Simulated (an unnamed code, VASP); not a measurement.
# Se (Selenium): VASP beside the unnamed code, part 2 of 2

Wanted: the spread between two codes on one cell, functional and k mesh. The cell is taken from a series of runs on this material, whose earlier steps may have relaxed, scaled, displaced or heated it; both programs get it as it stands.

VASP 6.6.1 and the unnamed code.

So far: Set-up; VASP: G0W0 gap, HSE06 form with 90 % exact exchange, screening 0.2078 1/A.

## 3. The unnamed code: G0W0 gap, HSE06 form with 90 % exact exchange, screening 0.2078 1/A

Level of this step: the unnamed code beside VASP: G0W0 on Kohn-Sham DFT, plane waves, HSE06 form with 90 % exact exchange, screening 0.2078 1/A (unnamed code).

The unnamed code runs on its PAW soft_1 files.

The same cell, functional and mesh now go to the unnamed code, which takes its cutoff from its data sets.

Contents of input.yaml:

```yaml
crystal:
  lattice:
    - [4.3662, 0.0, 0.0]
    - [-2.1831, 3.781240118, 0.0]
    - [0.0, 0.0, 4.9536]
  atoms:
    - { symbol: Se, position: [0.2254, 0.0, 0.3333333333] }
    - { symbol: Se, position: [0.0, 0.2254, 0.6666666667] }
    - { symbol: Se, position: [0.7746, 0.7746, 0.0] }
kpoints:
  mp_grid: { grid: [6, 6, 4] }
hamiltonian:
  xc:
    exchange: pbe
    correlation: pbe
    exx: { coeff: 0.9, omega: 0.2078 }
  pseudopotentials: { kind: paw, paw: { folder: soft_1 } }
scf:
  occupations: { method: fixed }
gw:
  n_empty_bands: 341
  ecut_chi: 150.0
  qp_bands: [v2, c2]
  qp_kpoints: band_edges
  screening: { model: contour_deformation }
```

The run is started by

```bash
$ dft run input.yaml --threads 3 --pin off --max-ram 92160MiB --backend cuda --events-out ev --progress --plain --runs-dir out --devices 1 --max-vram 13GiB
```

Numbers of over 12 decimals in the logs are rounded to 6 here.

Log:

```text
GPUs: using 1 of 1 available (devices: 1).
Engine: dft, x86_64-unknown-linux-gnu
Pseudopotentials: kind: paw
Pseudopotential: Se, paw, valence charge 16, recommended cutoff 420 eV (normal), soft_1/Se.paw
Functional definition: unnamed
  parameter a_1 = 0.9
  parameter omega_1 = 0.2078/angstrom
  exchange = pbe_x + (-a_1)*pbe_x_sr(omega_1) + a_1*exact_x_sr(omega_1)
  correlation = pbe_c
davidson cushion auto → on  (no smearing: the cushion is to keep the highest requested band from converging to the state above it; pin scf.eigensolver.cushion to override)
device memory: the entry about to start is reckoned to put 0.9 GiB on a device that reports 31.8 GiB free (of which the cap on the GPU budget leaves the run 13.0 GiB)
GPU FFT provider: cuFFT
GPU libraries: cuBLAS 13.8.2, cuFFT 12.4.0, cuSOLVER 12.3.4
Crystal: 3 atoms, lattice volume = 81.782 Å³
Basis set: ecut = 420 eV, 1583 PW (Γ)
Bands: 29, of which v1, the nominal top of the filled ones, is band 24 counted from 1 (23 counted from 0)
Symmetry: 6 space group operations
Space group: P3121 (ITA 152), of the structure as read, at distance tolerance 4.3e-5 Å
k-points: 24 of 144 (time reversal used)
Non-local potential: Se, projectors of the file, l = 0: 2, l = 1: 2, l = 2: 3, l = 3: 1
PAW form: soft (Blöchl's): semilocal exchange-correlation on the pseudo side does not see the compensation charge
PAW frozen core: Se, regenerated for the run's functional, and the local potential with it (the file was generated under x = pbe(κ = 0.804, μ = 0.219515), c = pbe(β = 0.066725))
PAW one-centre angular grid: Se, 590 points (default); XC on 64 Gauss nodes
Initial density: superposition of atomic densities (chi_scale 0.1, normalization cell)
Initial wavefunctions: pseudopotential atomic-orbital guess
GPU buffer pool allocated for 32400 grid points (all kernels)
GPU transforms: local potential and band sums: pruned to the plane-wave sphere, on 30×30×36
Functional: x = pbe(κ = 0.804, μ = 0.219515), c = pbe(β = 0.066725), warm-up for x = pbe(κ = 0.804, μ = 0.219515) + 0.9 (exact − pbe) at short range (hse, ω = 0.2078 Å⁻¹), c = pbe(β = 0.066725)
iter 1 solved again at ethr=8.43e-4 eV; its pass at ethr=1.00e-1 eV (dr2=4.05e-1 eV) is discarded
SCF iter   1: F=—  HF=-16407.305364 eV  |F-HF|=—  |Δ(HF+E_count)|=         —  Δρ=2.79e-2  dr2=3.89e-1  ethr=8.43e-4  ⟨swp⟩=5.2  Hψ=3953  notcnv=0
preconditioner: auto → none  [insulator: Δε(μ)=1.128 eV  Ē_g=10.450 eV  n_scr=20 (ndim 8)  ℏωp=17.4 eV  f_vac=0.063]
SCF iter   2: F=—  HF=-16407.240988 eV  |F-HF|=—  |Δ(HF+E_count)|=   6.44e-2  Δρ=1.23e-2  dr2=7.26e-2  ethr=8.11e-4  ⟨swp⟩=2.0  Hψ=1536  notcnv=0
iter 3 solved again at ethr=2.78e-6 eV; its pass at ethr=1.51e-4 eV (dr2=1.33e-3 eV) is discarded
SCF iter   3: F=—  HF=-16407.236516 eV  |F-HF|=—  |Δ(HF+E_count)|=   4.47e-3  Δρ=1.50e-3  dr2=1.29e-3  ethr=2.78e-6  ⟨swp⟩=4.0  Hψ=3723  notcnv=0
SCF iter   4: F=—  HF=-16407.236350 eV  |F-HF|=—  |Δ(HF+E_count)|=   1.66e-4  Δρ=5.18e-4  dr2=1.10e-4  ethr=2.68e-6  ⟨swp⟩=3.0  Hψ=1796  notcnv=0
SCF iter   5: F=-16407.236380 eV  HF=-16407.236384 eV  |F-HF|=3.89e-6  |Δ(HF+E_count)|=   3.38e-5  Δρ=1.10e-4  dr2=5.65e-6  ethr=2.29e-7  ⟨swp⟩=3.7  Hψ=2062  notcnv=0
SCF 1 stopped early in 5 iterations: F = -16407.236380 eV  dr2 = 5.65e-6
  greatest PAW one-centre occupation: 1.000 electrons in one spin orbital (limit 2), on the Se atom at site 0 (counted from 0), in its partial waves of l = 2
device memory: the entry about to start is reckoned to put 1.6 GiB (of the 1.7 GiB reckoned in all, the device holds 0.1 GiB already) on a device that reports 26.1 GiB free (of which the cap on the GPU budget leaves the run 12.9 GiB)
GPU FFT provider: cuFFT
GPU libraries: cuBLAS 13.8.2, cuFFT 12.4.0, cuSOLVER 12.3.4
Initial density: handed on by an earlier stage of this run
Initial wavefunctions: those handed on with the density
GPU buffer pool allocated for 32400 grid points (all kernels)
GPU transforms: local potential and band sums: pruned to the plane-wave sphere, on 30×30×36
Functional: x = pbe(κ = 0.804, μ = 0.219515) + 0.9 (exact − pbe) at short range (hse, ω = 0.2078 Å⁻¹), c = pbe(β = 0.066725)
Exchange kernel: α = 0.9000, screened, ω = 0.2078 Å⁻¹, Wigner–Seitz truncation, v(0) = 1047.0060 eV·Å³, q-mesh 6×6×4, nearest image of the exchange supercell L = 19.81 Å, pair-density grid 18×18×24, without the augmentation charges, whose exchange is taken in its separable form by FFT convolution over the k-point mesh (sized by the pseudopotential files, 27×27×36 at the most), smooth part of the exact exchange by density-matrix convolution in up to 3.77 GiB of GPU memory as planned if the GPU has room (build and FFT work areas not counted)
Frozen-core exchange: fock
SCF iter   1: F=—  HF=-16423.205034 eV  |F-HF|=—  |Δ(HF+E_count)|=         —  Δρ=1.32e-2  dr2=7.47e-2  ethr=1.18e-7  ⟨swp⟩=8.2  Hψ=3901  notcnv=0
[...]
Free energy (F): -16423.501707 eV
Frozen-core exchange: fock
Harris-Foulkes:  -16423.501707 eV  (|F-HF|=8.59e-8)
Internal energy: -16423.501707 eV  (E = F + TS)
E sigma→0 (E₀):  -16423.501707 eV
Fermi energy:    4.634239 eV
--- Per-component energies (eV) ---
  E_band       = -1787.200259
  E_kinetic    = 322.079338
  E_local      = -8397.367679  (includes V_loc(G=0)·N_el)
  E_nonlocal   = -1075.507730
  E_hartree    = 4358.849913
  E_xc         = -81.263860
  E_vxc        = -80.878624  (∫ρ·V_xc dr)
  E_exx        = -739.148830  (= α·E_x^exact, valence–valence)
  E_paw        = -5818.218950  (= ΣΔE_a)
  E_vpaw       = 205.079438  (= ΣTr[D̂ρ^β])
  E_aug_tail   = -0.001135  (compensation charges beyond the density's cutoff)
  E_ewald      = -4981.574654
  E_core_change = -11.348121  (= ΣΔE_core)
  E_smearing   = -0.000000  (= −TS)
  E_closure    = -0.000000  (closes the sum)
  Σ components = -16423.501707   (vs F -16423.501707, Δ=0.00e0)
--- Band table (eV; the first three rows and the last of 24) ---
  k-point 0: bands = [... 20 lower, 0.0902, 1.4105, 1.4105, 3.5047, 9.9820, 9.9820]
  k-point 1: bands = [... 20 lower, 0.3537, 1.6467, 2.0583, 3.0191, 9.2996, 9.3490]
  k-point 2: bands = [... 20 lower, 0.4161, 2.1789, 2.1789, 2.6369, 8.9099, 8.9099]
  k-point 23: bands = [... 20 lower, -1.9162, 3.0020, 4.2052, 4.2052, 8.9366, 10.9167]
  guard bands above this table: 3 of the run's 29 bands. The solve was not asked for them (output.publish_guard_bands: true or output.eigenvalues: true publishes all)
--- G₀W₀: contour deformation, 6 samples at zero and on the imaginary axis and 2 off it, 144 q-points, 341 empty bands' worth ---
  eigenvalues of the whole cell's RPA ε∞ on this k-mesh (on a slab, of 1 + 4πα/V) = 3.5351, 3.5351, 4.9658; static W/v taken at q = 0 is 0.243988
  bands read: the sum over 365 bands ends inside a degenerate multiplet in 1 slot, whose members it reads at an even weight; the widest, k=23: bands 365 to 366 (counted from 1) at 1/2 each
  gw.qp_kpoints: band_edges: 16 of 24 stored k-points solved, in 2 passes; an edge of the gap read off the rows below is read off those points alone
    valence top: of the k-points left out ik 22 came nearest to being solved in a further pass, in band 24 (counted from 1, as in the quasiparticle table): it holds the edge there only if its correction is more favourable than any solved in that band by at least 0.440 eV; those differ by 0.437 eV
    conduction bottom: of the k-points left out ik 15 came nearest to being solved in a further pass, in band 25 (counted from 1, as in the quasiparticle table): it holds the edge there only if its correction is more favourable than any solved in that band by at least 0.490 eV; those differ by 0.148 eV
    ik  band        ε_KS         Σx   Σc(E_QP)       V_xc       Z   E_QP_lin       E_QP  E_QP is
     0    23      1.4105   -17.4493     1.7596   -16.9385  0.8129     2.6446     2.6593  root
     0    24      3.5047   -17.8906     1.4470   -17.4519  0.8284     4.5058     4.5130  root
     0    25      9.9820    -9.6775    -3.5807   -12.7644  0.8350     9.4900     9.4882  root
     0    26      9.9820    -9.6775    -3.5807   -12.7644  0.8350     9.4900     9.4882  root
     1    23      2.0583   -17.5878     1.6260   -17.1120  0.8204     3.1976     3.2085  root
     1    24      3.0191   -17.6574     1.4983   -17.2045  0.8254     4.0561     4.0644  root
     1    25      9.2996    -8.4600    -3.4271   -11.4685  0.8456     8.8822     8.8811  root
     1    26      9.3490    -9.5235    -3.4017   -12.5669  0.8392     8.9916     8.9908  root
     2    23      2.1789   -17.2625     1.5949   -16.7747  0.8191     3.2753     3.2860  root
     2    24      2.6369   -17.7808     1.5320   -17.3257  0.8251     3.7051     3.7139  root
     2    25      8.9099    -8.1201    -3.3461   -11.1033  0.8488     8.5478     8.5470  root
     2    26      8.9099    -8.1201    -3.3461   -11.1033  0.8488     8.5478     8.5470  root
     3    23      2.1807   -17.7555     1.4275   -17.3577  0.8237     3.2021     3.2103  root
     3    24      3.3180   -17.7874     1.4403   -17.3553  0.8278     4.3188     4.3261  root
     3    25      9.7619    -9.0938    -3.4888   -12.1284  0.8407     9.3091     9.3077  root
     3    26      9.8953    -9.4085    -3.5131   -12.4648  0.8382     9.4399     9.4384  root
     4    23      2.4447   -17.6737     1.4688   -17.2471  0.8239     3.4786     3.4870  root
     4    24      3.2076   -17.5978     1.3191   -17.2039  0.8294     4.1267     4.1328  root
     4    25      9.2914    -9.3052    -3.3602   -12.3148  0.8422     8.9416     8.9408  root
     4    26      9.4801    -8.5272    -3.4229   -11.5377  0.8444     9.0688     9.0677  root
     5    23      2.5882   -17.5658     1.4537   -17.1270  0.8260     3.5954     3.6032  root
     5    24      2.7485   -17.4917     1.3859   -17.0682  0.8259     3.7039     3.7109  root
     5    25      9.1256    -9.0313    -3.3528   -12.0385  0.8442     8.7807     8.7800  root
     5    26      9.3874    -8.9707    -3.3996   -12.0014  0.8419     9.0194     9.0185  root
[...]
19    23      3.0372   -17.3014     1.2304   -16.9259  0.8298     3.8871     3.8923  root
    19    24      4.3335   -17.7737     0.9496   -17.5016  0.8377     5.0084     5.0110  root
    19    25      9.3219   -10.3003    -3.4484   -13.3363  0.8392     8.9105     8.9094  root
    19    26     10.5959    -9.0519    -3.5520   -12.1265  0.8359    10.1203    10.1186  root
    23    23      4.2052   -17.8428     1.0106   -17.5579  0.8367     4.9278     4.9309  root
    23    24      4.2052   -17.8428     1.0106   -17.5579  0.8367     4.9278     4.9309  root
    23    25      8.9366   -10.0962    -3.4230   -13.1017  0.8424     8.5202     8.5191  root
    23    26     10.9167    -9.4750    -3.6105   -12.5600  0.8316    10.3933    10.3911  root
```

Run time: 1.8 min. Hardware: 1 × NVIDIA H100 80GB HBM3 (shared by up to 6 runs) with 3 threads of AMD EPYC 7R13 (Zen 3), shared host; peak memory 2.2 GiB.

## 4. Comparison

Known differences besides the potentials themselves: exact exchange at q = 0 is treated differently, which shows on coarse meshes; VASP keeps PBE cores, the unnamed code makes them for the functional; fixed occupations in the unnamed code, narrow Gaussian smearing in VASP; the data sets hold 48 valence electrons in the unnamed code (on its PAW soft_1 files) and 18 in VASP; the cutoff is 420 eV in the unnamed code and 300 eV in VASP; the unnamed code integrates over frequency by contour deformation, VASP on a grid of NOMEGA points; the unnamed code's G0W0 levels solve the quasiparticle equation, VASP's are linearised. Total energies have different zeros and are not compared.

The two programs side by side:

```csv
quantity,unnamed code,VASP,difference
G0W0 gap on the mesh (eV),3.25,2.15,+1.10
Kohn-Sham gap under it (eV),4.28,1.77,+2.50
```

## 5. Summary of results

| Property | Result |
| --- | --- |
| difference in G0W0 gap on the mesh (G0W0 gap, HSE06 form with 90 % exact exchange, screening 0.2078 1/A) | 1.1 eV |

**Reading.** The difference in G0W0 gap on the mesh is 1.1 eV (G0W0 gap, HSE06 form with 90 % exact exchange, screening 0.2078 1/A). The data sets hold unlike numbers of valence electrons (48 in the unnamed code and 18 in VASP), so part of the differences comes from the potentials. Part of the difference in the G0W0 gap can come from VASP's linearised levels. Such differences can come from data sets, numerical settings and the points named under the comparisons, not from the functional's error against experiment.

## Correction: the share of exact exchange, and the frequency grid

The run discussed here is from an earlier part, so its input isn't shown above.

The two programs did not start from the same functional. The comparison was meant to have 90 % exact exchange, as the headings say and as the unnamed code was given, but the INCAR of VASP's G0W0 run has AEXX = 0.25. That is a valid input, so VASP had no reason to object, and the first comparison says nothing about the programs. The ground state, the empty bands and the GW step all have to be run again with the right share.

The frequency grid is coarse too. With NOMEGA = 64 and the range left to VASP, the grid reaches 208 eV, and near 10 eV its points lie 0.45 eV apart. A coarse grid also brings a wide broadening, because the default CSHIFT goes as OMEGAMAX/NOMEGA, and that shifts the quasiparticle levels.

The rerun takes more frequencies, sets the end of the grid's dense part (OMEGAMAX), and fixes CSHIFT so that grid and broadening can be tested one at a time. After a fresh ground state and empty bands, the GW step runs with these changes:

```diff
-AEXX = 0.25
+AEXX = 0.9
-HFSCREEN = 0.2
+HFSCREEN = 0.2078
-NOMEGA = 64
+NOMEGA = 384
+MAXMEM = 1400
+OMEGAMAX = 30
+CSHIFT = 0.2
```

MAXMEM only caps each rank's memory. One finer run alone wouldn't show convergence, so it is part of a series:

| run | NOMEGA | OMEGAMAX (eV) | CSHIFT (eV) | spacing near 10 eV (eV) | gap (eV) |
| --- | --- | --- | --- | --- | --- |
| first run | 64 | default | default | 0.45 | 2.145 |
| with AEXX mended | 64 | default | default | 0.51 | 3.244 |
| test | 192 | 30 | 0.4 | 0.30 | 3.250 |
| test | 192 | 30 | 0.2 | 0.30 | 3.240 |
| rerun | 384 | 30 | 0.2 | 0.15 | 3.240 |

Doubling the grid from 192 to 384 points moves the gap by under 1 meV. Halving the broadening from 0.4 to 0.2 eV moves it by 10 meV. So the frequency integration is now good to about 0.02 eV. The first run was on 16 MPI ranks of Intel Xeon Platinum 8559C (Emerald Rapids), shared host. The new runs used another build of VASP 6.6.1, on 32 MPI ranks of AMD EPYC (Zen 4) in a virtual machine, shared host.

The quasiparticle gap on this mesh is 3.24 eV, not 2.15 eV: the first set-up put it 1.10 eV (34 %) too low. The reruns keep the bands, response cutoff and k mesh of the first, so they say nothing about convergence in those.

Beside the unnamed code, whose run is unchanged:

| quantity (eV) | unnamed code | VASP, first | VASP, rerun | difference, first | difference, rerun |
| --- | --- | --- | --- | --- | --- |
| G0W0 gap | 3.25 | 2.15 | 3.24 | +1.10 | 0.00 |
| starting gap | 4.28 | 1.77 | 4.29 | +2.50 | -0.02 |

The two programs' G0W0 gaps were 1.10 eV apart, and now agree to 0.01 eV. Most of the first difference came from VASP's set-up.

[Lines on the potential files, build, host, timing and source positions are cut from VASP's logs without a mark.]

[Logs are printed without paths, hosts, clocks, repeated set-up lines and the standing remarks that a program may print on its own settings, such as how far it seeks lower states.]

[Hosts, paths, dates, database ids (printed as entryN), source tags and the programs' standing remarks are cut or masked in the printed files.]
